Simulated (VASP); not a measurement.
Crystal: PmO.

```xyz
2
Lattice="3.1559 0.0000 0.0000 -1.5780 2.7331 0.0000 0.0000 0.0000 3.0800" Properties=species:S:1:pos:R:3 pbc="T T T"
Pm    0.0000    0.0000    0.0000
O     1.5780    0.9110    1.5400
```

The cell comes from a database or a generator and needn't be the stable form of this composition.

Alike in all runs: program VASP 6.6.1; functional PBE; potentials or basis VASP PAW PBE potentials, recommended, but 4f in the valence; cutoff 520 eV; k mesh 7 × 7 × 6; occupations gaussian, width 0.05 eV.

Starts and where they ended:

| start | energy over the lowest (meV/atom) | net moment (μB) | site or absolute moments (μB) | gap |
| --- | --- | --- | --- | --- |
| non-collinear spin, random start of up to 1.758 μB | 0.0 | 4.91 | - | none (metal or under the smearing width) |
| collinear spin, zero start | 1332.3 | -0.24 | Pm -0.24; O -0.00 | none (metal or under the smearing width) |
| collinear spin, ferromagnetic start of up to 4 μB | 0.8 | 4.91 | Pm +4.54; O -0.07 | none (metal or under the smearing width) |
| collinear spin, random start of up to 0.36 μB | 0.8 | -4.91 | Pm -4.54; O +0.07 | - |

The spin-polarised runs without a constraint all converged, yet they end up to 1332 meV/atom apart: a converged run can sit in a state that isn't the lowest. A still lower state may exist.

Caveats: the magnetic or orbital state may not be the lowest; so large a pressure means that the cell lies far from this level's equilibrium, or that cutoff or potentials fall short; the bands computed are all filled at some k points, so no gap is given (some runs).

Time and hardware: 4 timed runs behind this (PBE single point; inputs of 2 atoms) took 19 s to 14 min of wall time each, on one MPI rank of Intel Xeon 6975P-C (Granite Rapids). Launch command of the longest: `mpirun -np 1 vasp_ncl > vasp.out`. The hosts were shared with other jobs.

Refining the calculation:

The output of one of the VASP runs behind these results (PmO, PBE, 7×7×6 mesh) holds a warning:

```
Your highest band is occupied at some k-points! Unless you are
performing a calculation for an insulator or semiconductor, without
unoccupied bands, you have included TOO FEW BANDS!! Please increase
the parameter NBANDS in file INCAR to ensure that the highest band
is unoccupied at all k-points. It is always recommended to include
a few unoccupied bands to accelerate the convergence of
molecular-dynamics runs (even for insulators or semiconductors),
since the presence of unoccupied bands improves wavefunction
prediction and helps to suppress 'band-crossings'.
```

With 14 bands the highest one wasn't always empty. A run without an empty band can't tell whether further states should be occupied, and if they should, its results are off.

The run was repeated with this line in the INCAR, and nothing else changed:

```
NBANDS = 20
```

The warning no longer appears.

|  | first run | second run |
| --- | --- | --- |
| energy per atom, σ → 0 (eV) | -8.7282 | -8.7159 |
| pressure (GPa) | 30.54 | 30.10 |
| size of the cell's net moment (μB) | 4.91 | 4.91 |

With the change the energy per atom rises by 0.0123 eV and the pressure falls by 0.44 GPa. The second run ends at a higher free energy than the first, so it may have settled in another state. The other settings and the input cell are as before, and weren't tested.

Both runs used VASP 6.6.1, the later one in a build with local bug fixes that don't change this comparison. The second took 45 s on one core of an Intel Xeon Platinum 8259CL, on a shared host.
